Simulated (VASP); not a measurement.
# SnS (F-43m) in VASP: G0W0 quasiparticle levels with PBE

Aim: the G0W0 quasiparticle levels of SnS with PBE.

Program: VASP 6.6.1. These are calculated values, not measurements. Logs are shortened: lines on timing, memory, paths and dates and some standing lists are left out, and cuts for length are marked.

## 1. The structure

The structure is cubic, space group F-43m (No. 216). The conventional cell has a = 6.530 Å, b = 6.530 Å, c = 6.530 Å, α = 90.00°, β = 90.00°, γ = 90.00°. Around Sn (site symmetry -43m) lie 4 S at 2.83 Å. S (site symmetry -43m) has 4 Sn at 2.83 Å as nearest neighbours.

Measurements of this composition are mostly on another form, of space group No. 62.

## 2. G0W0 quasiparticle levels, PBE

Contents of POSCAR:

```
SnS
1.0
    0.0000000000      3.2651420000      3.2651420000
    3.2651420000      0.0000000000      3.2651420000
    3.2651420000      3.2651420000      0.0000000000
Sn S
1 1
Direct
    0.0000000000      0.0000000000      0.0000000000
    0.2500000000      0.2500000000      0.2500000000
```

Contents of INCAR.step1:

```
SYSTEM = SnS
ALGO = Normal ; EDIFF = 1E-8
ENCUT = 450 ; GGA = PE
ISMEAR = 0 ; LASPH = .True.
LCHARG = .False. ; LREAL = .False.
LWAVE = .True. ; NELM = 80
PREC = Accurate ; SIGMA = 0.01
```

Contents of INCAR.step2:

```
SYSTEM = SnS
ALGO = Exact ; EDIFF = 1E-8
ENCUT = 450 ; GGA = PE
ISMEAR = 0 ; ISTART = 1
LASPH = .True. ; LCHARG = .False.
LOPTICS = .True. ; LREAL = .False.
LWAVE = .True. ; NBANDS = 457
NELM = 1 ; PREC = Accurate
SIGMA = 0.01
```

Contents of INCAR.step3:

```
SYSTEM = SnS
ALGO = EVGW0 ; EDIFF = 1E-8
ENCUT = 450 ; ENCUTGW = 200
GGA = PE ; ISMEAR = 0
ISTART = 1 ; LASPH = .True.
LCHARG = .False. ; LREAL = .False.
LWAVE = .False. ; NBANDS = 457
NBANDSGW = 18 ; NELMGW = 1
NOMEGA = 50 ; PREC = Accurate
PRECFOCK = Fast ; SIGMA = 0.01
```

Contents of KPOINTS:

```
k-points
0
Gamma
  4 4 4
  0 0 0
```

Potentials or basis: VASP PAW PBE potentials, release 64 (Sn_d_GW, S_GW).

Command:

```
cat potpaw_PBE.64/Sn_d_GW/POTCAR potpaw_PBE.64/S_GW/POTCAR > POTCAR
cp INCAR.step1 INCAR
mpirun -np 1 vasp_std > vasp.out
cp INCAR.step2 INCAR
mpirun -np 1 vasp_std > vasp.out
cp INCAR.step3 INCAR
mpirun -np 1 vasp_std > vasp.out
```

OUTCAR:

```text
SYSTEM = SnS
   EDIFF = 1E-8
   ENCUT = 450
   ENCUTGW = 200
   GGA = PE
   ISMEAR = 0
   ISTART = 1
   LASPH = .True.
   LREAL = .False.
   NELMGW = 1
   PREC = Accurate
   PRECFOCK = Fast

 ion  position               nearest neighbor table
   1  0.000  0.000  0.000-
   2  0.250  0.250  0.250-

  LATTYP: Found a face centered cubic cell.
 ALAT       =     6.5302840000

  Lattice vectors:

 A1 = (   0.0000000000,   3.2651420000,   3.2651420000)
 A2 = (   3.2651420000,   0.0000000000,   3.2651420000)
 A3 = (   3.2651420000,   3.2651420000,   0.0000000000)

Analysis of symmetry for initial positions (statically):
=====================================================================
 Subroutine PRICEL returns:
 Original cell was already a primitive cell.

 Routine SETGRP: Setting up the symmetry group for a
 face centered cubic supercell.

 Subroutine GETGRP returns: Found 24 space group operations
 (whereof 24 operations were pure point group operations)
 out of a pool of 48 trial point group operations.

The static configuration has the point symmetry T_d .

Analysis of symmetry for dynamics (positions and initial velocities):
=====================================================================
 Subroutine PRICEL returns:
 Original cell was already a primitive cell.

 Routine SETGRP: Setting up the symmetry group for a
 face centered cubic supercell.

 Subroutine GETGRP returns: Found 24 space group operations
 (whereof 24 operations were pure point group operations)
 out of a pool of 48 trial point group operations.

The dynamic configuration has the point symmetry T_d .

 Subroutine INISYM returns: Found 24 space group operations
 (whereof 24 operations are pure point group operations),
 and found     1 'primitive' translations

----------------------------------------------------------------------------------------

                                     Primitive cell

  volume of cell :      69.6204

  direct lattice vectors                    reciprocal lattice vectors
     0.000000000  3.265142000  3.265142000    -0.153132697  0.153132697  0.153132697
     3.265142000  0.000000000  3.265142000     0.153132697 -0.153132697  0.153132697
     3.265142000  3.265142000  0.000000000     0.153132697  0.153132697 -0.153132697

  length of vectors
     4.617608099  4.617608099  4.617608099     0.265233611  0.265233611  0.265233611

  position of ions in fractional coordinates (direct lattice)
     0.000000000  0.000000000  0.000000000
     0.250000000  0.250000000  0.250000000

  ion indices of the primitive-cell ions
   primitive index   ion index
                 1           1
                 2           2

----------------------------------------------------------------------------------------

 KPOINTS: k-points

Automatic generation of k-mesh.
 Grid dimensions read from file:
 generate k-points for:    4    4    4

 Generating k-lattice:

  Cartesian coordinates                     Fractional coordinates (reciprocal lattice)
    -0.038283174  0.038283174  0.038283174     0.250000000  0.000000000  0.000000000
     0.038283174 -0.038283174  0.038283174     0.000000000  0.250000000  0.000000000
     0.038283174  0.038283174 -0.038283174     0.000000000  0.000000000  0.250000000

  Length of vectors
     0.066308403  0.066308403  0.066308403

  Shift w.r.t. Gamma in fractional coordinates (k-lattice)
     0.000000000  0.000000000  0.000000000

 Subroutine IBZKPT returns following result:
 ===========================================

 Found      8 irreducible k-points:

 Following reciprocal coordinates:
            Coordinates               Weight
  0.000000  0.000000  0.000000      1.000000
  0.250000  0.000000  0.000000      8.000000
  0.500000  0.000000  0.000000      4.000000
  0.250000  0.250000  0.000000      6.000000
  0.500000  0.250000  0.000000     24.000000
 -0.250000  0.250000  0.000000     12.000000
  0.500000  0.500000  0.000000      3.000000
 -0.250000  0.500000  0.250000      6.000000
   k-points           NKPTS =      8   k-points in BZ     NKDIM =     64   number of bands    NBANDS=    457
   number of dos      NEDOS =    301   number of ions     NIONS =      2
   total plane-waves  NPLWV =  32768
   dimension x,y,z NGX =    32 NGY =   32 NGZ =   32
   dimension x,y,z NGXF=    64 NGYF=   64 NGZF=   64
   ions per type =               1   1
   NGX,Y,Z   is equivalent  to a cutoff of  11.52, 11.52, 11.52 a.u.
   NGXF,Y,Z  is equivalent  to a cutoff of  23.04, 23.04, 23.04 a.u.
 SYSTEM =  SnS
   PREC   = accura    normal or accurate (medium, high low for compatibility)
   ISTART =      1    job   : 0-new  1-cont  2-samecut
   ICHARG =      0    charge: 1-file 2-atom 10-const
   ISPIN  =      1    spin polarized calculation?
   LNONCOLLINEAR =      F non collinear calculations
   LSORBIT =      F    spin-orbit coupling
   LASPH  =      T    aspherical Exc in radial PAW
   ENCUT  =  450.0 eV  33.07 Ry    5.75 a.u.   7.99  7.99  7.99*2*pi/ulx,y,z
   NELM   =     60;   NELMIN=  2; NELMDL=  0     # of ELM steps
   EDIFF  = 0.1E-07   stopping-criterion for ELM
   LREAL  =      F    real-space projection
   EDIFFG = 0.1E-06   stopping-criterion for IOM
   NSW    =      0    number of steps for IOM
   IBRION =     -1    ionic relax: 0-MD 1-quasi-New 2-CG
   NFREE  =      0    steps in history (QN), initial steepest desc. (CG)
   ISIF   =      0    stress and relaxation
   ISYM   =      3    0-nonsym 1-usesym 2-fastsym
   POTIM  = 0.5000    time-step for ionic-motion
   TEBEG  =    0.0;   TEEND  =   0.0 temperature during run
   PSTRESS=    0.0 pullay stress
   NELECT =      20.0000    total number of electrons
   NUPDOWN=      -1.0000    fix difference up-down
   EMIN   =  10.00;   EMAX   =-10.00  energy-range for DOS
   EFERMI =   0.00;   METHOD = LEGACY
   ISMEAR =     0;   SIGMA  =   0.01  broadening in eV -4-tet -1-fermi 0-gaus
   EFERMI_NEDOS =   21; number of points for ismear=-14 and -15
   IALGO  =     38    algorithm
   IMIX   =      4    mixing-type and parameters
     AMIX     =   0.40;   BMIX     =  1.00
     AMIX_MAG =   1.60;   BMIX_MAG =  1.00
  volume/ion in A,a.u.               =      34.81       234.91
  Fermi-wavevector in a.u.,A,eV,Ry     =   1.080205  2.041291 15.875854  1.166842
  Thomas-Fermi vector in A             =   2.216190
   LORBIT       =      0    0 simple, 1 ext, 2 COOP (PROOUT), +10 PAW based schemes
   GGA     = PE    functional components
   LHFCALC =     T    Hartree Fock is set to
   PRECFOCK=fast      Normal, Fast or Accurate (Low or Medium for compatibility)
   ENCUT4O =  -1.0   cutoff for four orbital integrals eV
   NKREDX  =     1    reduce k-point grid by
   NKREDY  =     1    reduce k-point grid by
   NKREDZ  =     1    reduce k-point grid by
   AEXX    =    1.0000 exact exchange contribution
   HFSCREEN=    0.0000 screening length (either q_TF or 0.3 A-1)
   HFSCREENC=   0.0000 screening length for correlation (either q_TF or 0.3 A-1)
   ENCUTFOCK=  -1.0 apply spherical cutoff to Coloumb kernel
   IVDW    =     0    specifies the selected vdW correction
   LEPSILON=     F    determine dielectric tensor
   LRPA    =     F    only Hartree local field effects (RPA)
   LRPAFORCE           =     F    calculate RPA forces
   ENCUTGW             = 200.0    cutoff for response function in eV
   ENCUTGWSOFT         = 160.0    soft cutoff for Coulomb kernel in GW response function in eV
   ENCUTLF             =  -1.0    cutoff for local field effects
   NELMGW              =     1    number of iterations in solving QP/BSE equation
   NELMHF              =     1    number of iterations in the inner HF iteration
   NKREDLFX            =     1    NKREDLFY  =   1   NKREDLFZ  =   1
 non-spin polarized calculation
 Gauss-broadening in eV      SIGMA  =   0.01
  energy-cutoff  :      450.00
  volume of cell :       69.62
 maximum number of plane-waves:      1540
  NGX = 18; NGY = 18; NGZ = 18
   NGX = 15   NGY = 15   NGZ = 15
 maximum number of plane-waves:       459

 QP shifts <psi_nk| G(iteration)W_0 |psi_nk>: iteration 1
 for sc-GW calculations column KS-energies equals QP-energies in previous step
 and V_xc(KS)=  KS-energies - (<T + V_ion + V_H > + <T+V_H+V_ion>^1  + <V_x>^1)

 k-point   1 :       0.0000    0.0000    0.0000
  band No.  KS-energies  QP-energies   sigma(KS)   V_xc(KS)     V^pw_x(r,r')   Z            occupation Imag(sigma)

      1     -19.1986     -21.8026     -21.5495     -17.5111     -27.0648       0.6448       2.0000       0.1344
      2     -19.1986     -21.8026     -21.5495     -17.5111     -27.0648       0.6448       2.0000       0.1344
      3     -19.1986     -21.8026     -21.5495     -17.5111     -27.0648       0.6448       2.0000       0.1344
      4     -19.1866     -21.7772     -21.5396     -17.5172     -27.0424       0.6440       2.0000       0.1149
      5     -19.1866     -21.7772     -21.5396     -17.5172     -27.0424       0.6440       2.0000       0.1149
      6     -10.5105     -10.7351     -13.1620     -12.7664     -20.4974       0.5677       2.0000       1.1280
[... 10 lines left out ...]
     17      11.6052      11.3839      -6.9459      -6.6539      -2.0229       0.7579       0.0000      -0.6006
     18      11.6052      11.3839      -6.9459      -6.6539      -2.0229       0.7579       0.0000      -0.6006

 k-point   2 :       0.2500    0.0000    0.0000
  band No.  KS-energies  QP-energies   sigma(KS)   V_xc(KS)     V^pw_x(r,r')   Z            occupation Imag(sigma)

      1     -19.2003     -21.7971     -21.5351     -17.5081     -27.0631       0.6448       2.0000       0.1398
      2     -19.1966     -21.8015     -21.5491     -17.5136     -27.0636       0.6455       2.0000       0.1326
      3     -19.1966     -21.8015     -21.5491     -17.5136     -27.0636       0.6455       2.0000       0.1326
      4     -19.1862     -21.7836     -21.5416     -17.5180     -27.0445       0.6455       2.0000       0.1157
      5     -19.1862     -21.7836     -21.5416     -17.5180     -27.0445       0.6455       2.0000       0.1157
      6     -10.2644     -10.5336     -13.4523     -12.9817     -20.6405       0.5720       2.0000       1.0792
[... 10 lines left out ...]
     17      11.2647      10.9767      -6.9816      -6.6037      -2.0759       0.7619       0.0000      -0.5502
     18      14.1502      14.1245      -8.3551      -8.3213      -2.7944       0.7600       0.0000      -0.8785

 k-point   3 :       0.5000    0.0000    0.0000
  band No.  KS-energies  QP-energies   sigma(KS)   V_xc(KS)     V^pw_x(r,r')   Z            occupation Imag(sigma)

      1     -19.2020     -21.7857     -21.5177     -17.5051     -27.0584       0.6439       2.0000       0.1451
      2     -19.1953     -21.7966     -21.5470     -17.5143     -27.0601       0.6450       2.0000       0.1307
      3     -19.1953     -21.7966     -21.5470     -17.5143     -27.0601       0.6450       2.0000       0.1307
      4     -19.1851     -21.7917     -21.5449     -17.5207     -27.0483       0.6477       2.0000       0.1166
      5     -19.1851     -21.7917     -21.5449     -17.5207     -27.0483       0.6477       2.0000       0.1166
      6      -9.9717     -10.2838     -13.8324     -13.2937     -20.8751       0.5793       2.0000       1.0337
[... 10 lines left out ...]
     17      10.6657      10.6539      -8.7028      -8.6867      -3.5626       0.7350       0.0000      -0.5205
     18      12.1191      12.1677      -9.0251      -9.0899      -3.6520       0.7501       0.0000      -0.6556

 k-point   4 :       0.2500    0.2500    0.0000
  band No.  KS-energies  QP-energies   sigma(KS)   V_xc(KS)     V^pw_x(r,r')   Z            occupation Imag(sigma)

      1     -19.2035     -21.7930     -21.5252     -17.5034     -27.0581       0.6439       2.0000       0.1444
      2     -19.1942     -21.8075     -21.5534     -17.5175     -27.0673       0.6475       2.0000       0.1307
      3     -19.1942     -21.8075     -21.5534     -17.5175     -27.0673       0.6475       2.0000       0.1307
      4     -19.1879     -21.7710     -21.5375     -17.5147     -27.0409       0.6421       2.0000       0.1165
      5     -19.1851     -21.7910     -21.5427     -17.5195     -27.0445       0.6477       2.0000       0.1151
      6     -10.1798     -10.4666     -13.5541     -13.0569     -20.6923       0.5768       2.0000       1.0680
[... 42 lines left out ...]
      5     -19.1860     -21.7887     -21.5427     -17.5182     -27.0457       0.6467       2.0000       0.1162
      6      -9.9818     -10.2962     -13.8113     -13.2693     -20.8532       0.5801       2.0000       1.0401
[... 10 lines left out ...]
     17      12.2301      12.1283      -7.7140      -7.5800      -2.6260       0.7593       0.0000      -0.5604
     18      12.8601      12.7611      -7.8858      -7.7552      -2.6620       0.7582       0.0000      -0.6395

 k-point   7 :       0.5000    0.5000    0.0000
  band No.  KS-energies  QP-energies   sigma(KS)   V_xc(KS)     V^pw_x(r,r')   Z            occupation Imag(sigma)

      1     -19.2084     -21.7801     -21.4989     -17.4958     -27.0498       0.6424       2.0000       0.1543
      2     -19.1897     -21.7973     -21.5484     -17.5200     -27.0580       0.6473       2.0000       0.1240
      3     -19.1897     -21.7973     -21.5484     -17.5200     -27.0580       0.6473       2.0000       0.1240
      4     -19.1897     -21.7973     -21.5484     -17.5200     -27.0580       0.6473       2.0000       0.1240
      5     -19.1835     -21.7978     -21.5443     -17.5218     -27.0450       0.6499       2.0000       0.1153
      6      -9.7762     -10.1243     -14.0880     -13.4997     -21.0375       0.5918       2.0000       1.0244
[... 10 lines left out ...]
     17      12.0601      12.1516      -9.2181      -9.3418      -3.9221       0.7401       0.0000      -0.5501
     18      12.0601      12.1516      -9.2181      -9.3418      -3.9221       0.7401       0.0000      -0.5501

 k-point   8 :      -0.2500    0.5000    0.2500
  band No.  KS-energies  QP-energies   sigma(KS)   V_xc(KS)     V^pw_x(r,r')   Z            occupation Imag(sigma)

      1     -19.2043     -21.7829     -21.5073     -17.5025     -27.0562       0.6439       2.0000       0.1529
      2     -19.1940     -21.8045     -21.5481     -17.5170     -27.0629       0.6476       2.0000       0.1283
      3     -19.1902     -21.8074     -21.5557     -17.5224     -27.0664       0.6489       2.0000       0.1273
      4     -19.1875     -21.7744     -21.5376     -17.5161     -27.0423       0.6433       2.0000       0.1172
      5     -19.1849     -21.7916     -21.5423     -17.5195     -27.0438       0.6480       2.0000       0.1158
      6      -9.7716     -10.1190     -14.0983     -13.5111     -21.0471       0.5917       2.0000       1.0215
[... 10 lines left out ...]
     17      11.7020      11.8191      -9.0894      -9.2490      -3.8119       0.7335       0.0000      -0.5164
     18      14.3274      14.4517      -9.2658      -9.4351      -3.4736       0.7344       0.0000      -0.8239
```

Run time: 12 min. Hardware: 1 thread of Intel Xeon 6975P-C (Granite Rapids), shared host; peak memory 1.3 GiB.

What came out:

```yaml
Band_gap_on_the_k_mesh_mean-field_level: 0.18 eV, indirect (least direct gap 0.75 eV)
Quasiparticle_gap: 0.59 eV
Least_direct_quasiparticle_gap: 1.21 eV
```

Caveat: screening cutoff and mesh are small and nothing is extrapolated, so the quasiparticle values aren't converged; spin-orbit coupling is left out, which moves the levels of the heavy elements.

A closer look at the VASP input:

There is a warning in the output of the VASP run above:

```
Automatic setting of frequency mesh for GW failed. Frequency mesh
properly not suitable for determining QP energies. Consider
increasing number of kpoints.
```

The frequency grid, with NOMEGA = 50 and OMEGAMAX left to VASP, is too coarse for a Kohn–Sham gap of 0.18 eV. The warning speaks of k-points, but it appears when OMEGAMAX/NOMEGA is more than about half the Kohn–Sham gap, and a denser frequency grid ends it on the same k mesh.

The run was repeated with these lines in the INCAR, and nothing else changed:

```
NOMEGA = 352
OMEGAMAX = 30
```

The warning no longer appears. A third run, with NOMEGA = 528, tests whether that is enough.

|  | first run | second run | third run |
| --- | --- | --- | --- |
| quasiparticle gap (eV) | 0.59 | 0.54 | 0.55 |
| least direct quasiparticle gap (eV) | 1.21 | 1.16 | 1.17 |

Here the coarse grid did little harm: the three values of the gap lie within 0.05 eV, and those of the direct gap within 0.05 eV. That could only be known by checking. The k mesh, the bands and the response cutoff are unchanged, so this says nothing about their convergence.

All runs used VASP 6.6.1, the later ones in a build with local bug fixes that don't change this comparison. The second took 27 min on one core of an Intel Xeon 6975P-C, on a shared host.
